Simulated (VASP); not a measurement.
# Ru (a cell with a defect) in VASP: single point with PBE

Aim: the single point of Ru (a cell with a defect) with PBE.

Program: VASP 6.6.1. These are calculated values, not measurements. Logs are shortened: lines on timing, memory, paths and dates and some standing lists are left out, and cuts for length are marked.

### 1 The cell of the first run

The cell holds a defect, 15 atoms: a = 5.483 Å, b = 5.483 Å, c = 8.709 Å, α = 90.00°, β = 90.00°, γ = 120.00°.

### 2 Single point, PBE

File INCAR:

```
  ALGO = Normal
  EDIFF = 1E-6
  ENCUT = 400
  GGA = PE
  GGA_COMPAT = F
  ISIF = 2
  ISMEAR = -1
  LASPH = T
  LCHARG = F
  LREAL = F
  LWAVE = F
  NBANDS = 118
  NELM = 120
  PREC = Accurate
  SIGMA = 0.5
```

File KPOINTS:

```
k-points
0
Gamma
  4 4 2
```

File POSCAR:

```
Ru
1.0
    5.4830553700      0.0000000600      0.0000000000
   -2.7415277300      4.7484652100      0.0000000000
    0.0000000000      0.0000000000      8.7086425000
Ru
15
Direct
    0.1658801688      0.3327287703      0.1240812216
    0.3290736006      0.1695469893      0.3766188588
    0.3290286365      0.1696598679      0.8715769421
    0.1680848400      0.8338907025      0.1241038428
    0.3290365752      0.6592757537      0.3767091140
    0.1688638505      0.8345029003      0.6240652318
    0.3289843765      0.6591921477      0.8714328324
    0.6647611115      0.3304930942      0.1240622749
    0.8394817340      0.1695648834      0.3767309314
    0.6639482255      0.3297427465      0.6240775184
    0.8393108897      0.1695179209      0.8714703813
    0.6646562529      0.8339058591      0.1241060246
    0.8325012058      0.6660644672      0.3754307287
    0.6644228674      0.8344308708      0.6240871640
    0.8325168724      0.6660914233      0.8727686319
```

Potentials or basis: VASP PAW PBE potentials, release 64 (Ru_pv).

Launch:

```bash
$ cat potpaw_PBE.64/Ru_pv/POTCAR > POTCAR
$ mpirun -np 1 vasp_std > vasp.out
```

OUTCAR:

```text
EDIFF = 1E-6
   ENCUT = 400
   GGA = PE
   ISIF = 2
   ISMEAR = -1
   LASPH = T
   LREAL = F
   NELM = 120
   PREC = Accurate

 ion  position               nearest neighbor table
   1  0.166  0.333  0.124-   3 2.69   2 2.69   9 2.69   7 2.69  11 2.69   5 2.69   4 2.74  12 2.74
                             8 2.74   8 2.74  12 2.74   4 2.74
   2  0.329  0.170  0.377-  10 2.68   6 2.68   9 2.68   5 2.69   1 2.69   4 2.72   8 2.72  13 2.74
                            13 2.74   5 2.80   9 2.80
   3  0.329  0.170  0.872-  10 2.68   6 2.68   7 2.68  11 2.68   1 2.69   8 2.72   4 2.72  15 2.74
                            15 2.74  11 2.80   7 2.80
   4  0.168  0.834  0.124-  13 2.71  15 2.71   2 2.72   5 2.72   3 2.72   7 2.72  12 2.72   8 2.72
                             1 2.74   1 2.74   8 2.76  12 2.76
   5  0.329  0.659  0.377-   6 2.68  14 2.68   9 2.68   2 2.69   1 2.69   4 2.72  12 2.72  13 2.74
                            13 2.74   2 2.80   9 2.80
   6  0.169  0.835  0.624-   2 2.68   5 2.68   7 2.68   3 2.68  13 2.69  15 2.69  10 2.72  14 2.72
                            14 2.77  10 2.77
   7  0.329  0.659  0.871-  14 2.68   6 2.68   3 2.68  11 2.68   1 2.69   4 2.72  12 2.72  15 2.74
                            15 2.74  11 2.80   3 2.80
   8  0.665  0.330  0.124-  15 2.71  13 2.71   3 2.72  11 2.72   2 2.72   9 2.72  12 2.72   4 2.72
                             1 2.74   1 2.74   4 2.76  12 2.76
   9  0.839  0.170  0.377-  14 2.68  10 2.68   2 2.68   5 2.68   1 2.69  12 2.72   8 2.72  13 2.74
                            13 2.74   5 2.80   2 2.80
  10  0.664  0.330  0.624-   2 2.68   3 2.68  11 2.68   9 2.68  13 2.69  15 2.69   6 2.72  14 2.72
                            14 2.77   6 2.77
  11  0.839  0.170  0.871-  14 2.68  10 2.68   3 2.68   7 2.68   1 2.69   8 2.72  12 2.72  15 2.74
                            15 2.74   7 2.80   3 2.80
  12  0.665  0.834  0.124-  13 2.71  15 2.71   5 2.72  11 2.72   9 2.72   7 2.72   8 2.72   4 2.72
                             1 2.74   1 2.74   4 2.76   8 2.76
  13  0.833  0.666  0.375-  10 2.69   6 2.69  14 2.69   4 2.71   8 2.71  12 2.71   5 2.74   2 2.74
                             9 2.74   9 2.74   2 2.74   5 2.74
  14  0.664  0.834  0.624-   9 2.68  11 2.68   7 2.68   5 2.68  13 2.69  15 2.69  10 2.72   6 2.72
                             6 2.77  10 2.77
  15  0.833  0.666  0.873-  10 2.69   6 2.69  14 2.69   8 2.71   4 2.71  12 2.71   7 2.74   3 2.74
                            11 2.74  11 2.74   3 2.74   7 2.74

  LATTYP: Found a hexagonal cell.
 ALAT       =     5.4830553700
 C/A-ratio  =     1.5882827935

  Lattice vectors:

 A1 = (   5.4830553700,   0.0000000600,   0.0000000000)
 A2 = (  -2.7415277300,   4.7484652100,   0.0000000000)
 A3 = (   0.0000000000,   0.0000000000,   8.7086425000)

Analysis of symmetry for initial positions (statically):
=====================================================================
 Subroutine PRICEL returns:
 Original cell was already a primitive cell.

 Routine SETGRP: Setting up the symmetry group for a
 hexagonal supercell.

 Subroutine GETGRP returns: Found  1 space group operations
 (whereof  1 operations were pure point group operations)
 out of a pool of 24 trial point group operations.

The static configuration has the point symmetry C_1 .

Analysis of symmetry for dynamics (positions and initial velocities):
=====================================================================
 Subroutine PRICEL returns:
 Original cell was already a primitive cell.

 Routine SETGRP: Setting up the symmetry group for a
 hexagonal supercell.

 Subroutine GETGRP returns: Found  1 space group operations
 (whereof  1 operations were pure point group operations)
 out of a pool of 24 trial point group operations.

The dynamic configuration has the point symmetry C_1 .

 Subroutine INISYM returns: Found  1 space group operations
[... 50 lines left out ...]
                15          15

----------------------------------------------------------------------------------------

 KPOINTS: k-points

Automatic generation of k-mesh.
 Grid dimensions read from file:
 generate k-points for:    4    4    2

 Generating k-lattice:

  Cartesian coordinates                     Fractional coordinates (reciprocal lattice)
     0.045595016  0.026324295  0.000000000     0.250000000  0.000000000  0.000000000
    -0.000000001  0.052648590  0.000000000     0.000000000  0.250000000  0.000000000
     0.000000000  0.000000000  0.057414230     0.000000000  0.000000000  0.500000000

  Length of vectors
     0.052648590  0.052648590  0.057414230

  Shift w.r.t. Gamma in fractional coordinates (k-lattice)
     0.000000000  0.000000000  0.000000000

 Subroutine IBZKPT returns following result:
 ===========================================

 Found     20 irreducible k-points:

 Following reciprocal coordinates:
            Coordinates               Weight
  0.000000  0.000000  0.000000      1.000000
  0.250000  0.000000  0.000000      2.000000
  0.000000  0.250000  0.000000      2.000000
 -0.250000  0.250000  0.000000      2.000000
  0.500000  0.000000  0.000000      1.000000
  0.000000  0.500000  0.000000      1.000000
[... 12 lines left out ...]
 -0.250000  0.500000  0.500000      2.000000
  0.500000  0.250000  0.500000      2.000000
   k-points           NKPTS =     20   k-points in BZ     NKDIM =     20   number of bands    NBANDS=    118
   number of dos      NEDOS =    301   number of ions     NIONS =     15
   total plane-waves  NPLWV =  77760
   dimension x,y,z NGX =    36 NGY =   36 NGZ =   60
   dimension x,y,z NGXF=    72 NGYF=   72 NGZF=  120
   ions per type =              15
   NGX,Y,Z   is equivalent  to a cutoff of  10.92, 10.92, 11.45 a.u.
   NGXF,Y,Z  is equivalent  to a cutoff of  21.83, 21.83, 22.91 a.u.
 SYSTEM =  unknown system
   PREC   = accura    normal or accurate (medium, high low for compatibility)
   ISTART =      0    job   : 0-new  1-cont  2-samecut
   ICHARG =      2    charge: 1-file 2-atom 10-const
   ISPIN  =      1    spin polarized calculation?
   LNONCOLLINEAR =      F non collinear calculations
   LSORBIT =      F    spin-orbit coupling
   LASPH  =      T    aspherical Exc in radial PAW
   ENCUT  =  400.0 eV  29.40 Ry    5.42 a.u.   8.94  8.94 14.20*2*pi/ulx,y,z
   NELM   =    120;   NELMIN=  2; NELMDL= -5     # of ELM steps
   EDIFF  = 0.1E-05   stopping-criterion for ELM
   LREAL  =      F    real-space projection
   EDIFFG = 0.1E-04   stopping-criterion for IOM
   NSW    =      0    number of steps for IOM
   IBRION =     -1    ionic relax: 0-MD 1-quasi-New 2-CG
   NFREE  =      0    steps in history (QN), initial steepest desc. (CG)
   ISIF   =      2    stress and relaxation
   ISYM   =      2    0-nonsym 1-usesym 2-fastsym
   POTIM  = 0.5000    time-step for ionic-motion
   TEBEG  =    0.0;   TEEND  =   0.0 temperature during run
   PSTRESS=    0.0 pullay stress
   NELECT =     210.0000    total number of electrons
   NUPDOWN=      -1.0000    fix difference up-down
   EMIN   =  10.00;   EMAX   =-10.00  energy-range for DOS
   EFERMI =   0.00;   METHOD = LEGACY
   ISMEAR =    -1;   SIGMA  =   0.50  broadening in eV -4-tet -1-fermi 0-gaus
   EFERMI_NEDOS =   21; number of points for ismear=-14 and -15
   IALGO  =     38    algorithm
   IMIX   =      4    mixing-type and parameters
     AMIX     =   0.40;   BMIX     =  1.00
     AMIX_MAG =   1.60;   BMIX_MAG =  1.00
  volume/ion in A,a.u.               =      15.12       102.01
  Fermi-wavevector in a.u.,A,eV,Ry     =   1.595778  3.015583 34.647337  2.546507
  Thomas-Fermi vector in A             =   2.693644
   LORBIT       =      0    0 simple, 1 ext, 2 COOP (PROOUT), +10 PAW based schemes
   GGA     = PE    functional components
   LHFCALC =     F    Hartree Fock is set to
   AEXX    =    0.0000 exact exchange contribution
   IVDW    =     0    specifies the selected vdW correction
   LEPSILON=     F    determine dielectric tensor
   LRPA    =     F    only Hartree local field effects (RPA)
 non-spin polarized calculation
  energy-cutoff  :      400.00
  volume of cell :      226.74
 maximum number of plane-waves:      4145
   NGX = 17   NGY = 17   NGZ = 29

 number of electron     209.9999971 magnetization

 Free energy of the ion-electron system (eV)
  ---------------------------------------------------
  ext. energy  EPLUGINS =         0.00000000
  ---------------------------------------------------
  free energy    TOTEN  =      -142.09772503 eV

  energy without entropy =     -128.40512972  energy(sigma->0) =     -135.25142737

 E-fermi :  11.0685     XC(G=0): -13.3714

 val. band max:       11.0542837252   @ k =  -0.2500   0.2500   0.5000
 cond. band min:      11.0699569836   @ k =   0.2500   0.2500   0.0000
 fundamental gap:      0.0156732584
 Fermi energy:        11.0685369616

 k-point     1 :       0.0000    0.0000    0.0000
  band No.  band energies     occupation
      1     -32.3405      2.00000
      2     -32.2899      2.00000
      3     -32.2750      2.00000
      4     -32.2750      2.00000
      5     -32.2602      2.00000
      6     -32.2592      2.00000
[... 2389 lines left out ...]
    116      11.8756      0.33201
    117      11.9801      0.27810
 [bands above 117 left out]

------------------------ aborting loop because EDIFF is reached ----------------------------------------

  FORCE on cell =-STRESS in cart. coord.  units (eV):
  Direction    XX          YY          ZZ          XY          YZ          ZX
  --------------------------------------------------------------------------------------
  -------------------------------------------------------------------------------------
  Total       -8.0176933     -7.9717989    -11.3945869      0.0231884      0.0072402     -0.0080919
  in kB      -56.6544024    -56.3301048    -80.5161146      0.1638530      0.0511605     -0.0571787
  external PRESSURE =     -64.5002073 kB  Pullay stress =       0.0000000 kB

 VOLUME and BASIS-vectors are now :
 -----------------------------------------------------------------------------
  energy-cutoff  :      400.00
  volume of cell :      226.74
      direct lattice vectors                 reciprocal lattice vectors
     5.483055370  0.000000060  0.000000000     0.182380065  0.105297182  0.000000000
    -2.741527730  4.748465210  0.000000000    -0.000000002  0.210594360  0.000000000
     0.000000000  0.000000000  8.708642500     0.000000000  0.000000000  0.114828459

 POSITION                                       TOTAL-FORCE (eV/Angst)
 -----------------------------------------------------------------------------------
     -0.00266      1.57995      1.08058        -0.004086      0.002243      0.001260
      1.33951      0.80509      3.27984         0.007346     -0.004275      0.001611
      1.33895      0.80562      7.59025         0.009146     -0.009533     -0.005746
     -1.36452      3.95970      1.08078        -0.015509     -0.013677     -0.001878
     -0.00330      3.13055      3.28063         0.003193      0.008039      0.001287
     -1.36192      3.96261      5.43476        -0.008730     -0.008041      0.002326
     -0.00335      3.13015      7.58900         0.000874      0.010914     -0.000952
      2.73887      1.56933      1.08041        -0.000986      0.024153      0.003293
      4.13806      0.80517      3.28082        -0.010533     -0.001990      0.002810
      2.73647      1.56577      5.43487         0.004360      0.014233      0.001016
      4.13725      0.80495      7.58932        -0.005687     -0.000710     -0.003516
      1.35817      3.95977      1.08080         0.021545     -0.013838     -0.000504
      2.73862      3.16278      3.26949        -0.004524      0.001712      0.009520
      1.35545      3.96227      5.43495         0.008503     -0.011740      0.000380
      2.73863      3.16291      7.60063        -0.004913      0.002510     -0.010908
 -----------------------------------------------------------------------------------
    total drift:                               -0.000455     -0.000621      0.001611

  FREE ENERGIE OF THE ION-ELECTRON SYSTEM (eV)
  ---------------------------------------------------
  free  energy   TOTEN  =      -142.0977250307 eV

  energy  without entropy=     -128.4051297174  energy(sigma->0) =     -135.25142737
```

Run time: 24 min. Hardware: 1 thread of AMD EPYC 7R43 (Zen 3), shared host; peak memory 0.39 GiB.

Results:

```yaml
Free_energy: -142.0977 eV
Pressure: -6.5 GPa
Largest_force: 0.026 eV/Å
Band_gap_on_the_k_mesh: zero (bands 105 and 106 overlap by 1.10 eV)
```

Forces on the atoms (eV/Å):
```
Ru  -0.004  0.002  0.001
Ru   0.007 -0.004  0.002
Ru   0.009 -0.010 -0.006
Ru  -0.016 -0.014 -0.002
Ru   0.003  0.008  0.001
Ru  -0.009 -0.008  0.002
Ru   0.001  0.011 -0.001
Ru  -0.001  0.024  0.003
Ru  -0.011 -0.002  0.003
Ru   0.004  0.014  0.001
Ru  -0.006 -0.001 -0.004
Ru   0.022 -0.014 -0.001
Ru  -0.005  0.002  0.010
Ru   0.009 -0.012  0.000
Ru  -0.005  0.003 -0.011
```

Caveat: the k points lie up to 0.36 Å⁻¹ apart, too coarse for converged energies and pressures of a metal; so wide a smearing shifts energies and pressures.

The «fundamental gap» in VASP's log is the distance between the sampled levels on either side of the Fermi energy, which even a metal has on a finite mesh.

A closer look at the VASP input:

There is a warning in the output of the VASP run above:

```
Your highest band is occupied at some k-points! Unless you are
performing a calculation for an insulator or semiconductor, without
unoccupied bands, you have included TOO FEW BANDS!! Please increase
the parameter NBANDS in file INCAR to ensure that the highest band
is unoccupied at all k-points. It is always recommended to include
a few unoccupied bands to accelerate the convergence of
molecular-dynamics runs (even for insulators or semiconductors),
since the presence of unoccupied bands improves wavefunction
prediction and helps to suppress 'band-crossings'.
```

With 118 bands the highest one wasn't always empty. A run without an empty band can't tell whether further states should be occupied, and if they should, its results are off.

The run was repeated with this line in the INCAR, all else as before:

```
NBANDS = 166
```

The warning no longer appears.

|  | first run | second run |
| --- | --- | --- |
| energy per atom, σ → 0 (eV) | -9.0168 | -8.9928 |
| pressure (GPa) | -6.45 | -5.29 |
| largest force on an atom (eV/Å) | 0.026 | 0.019 |

With the change the energy per atom rises by 0.0240 eV and the pressure rises by 1.16 GPa. As far as this setting goes, the second run's values are the better ones. The other settings and the input cell are as before, and weren't tested.

Both runs used VASP 6.6.1, the later one in a build with local bug fixes that don't change this comparison. The second took 7.8 min on one core of an Intel Xeon 6975P-C, on a shared host.
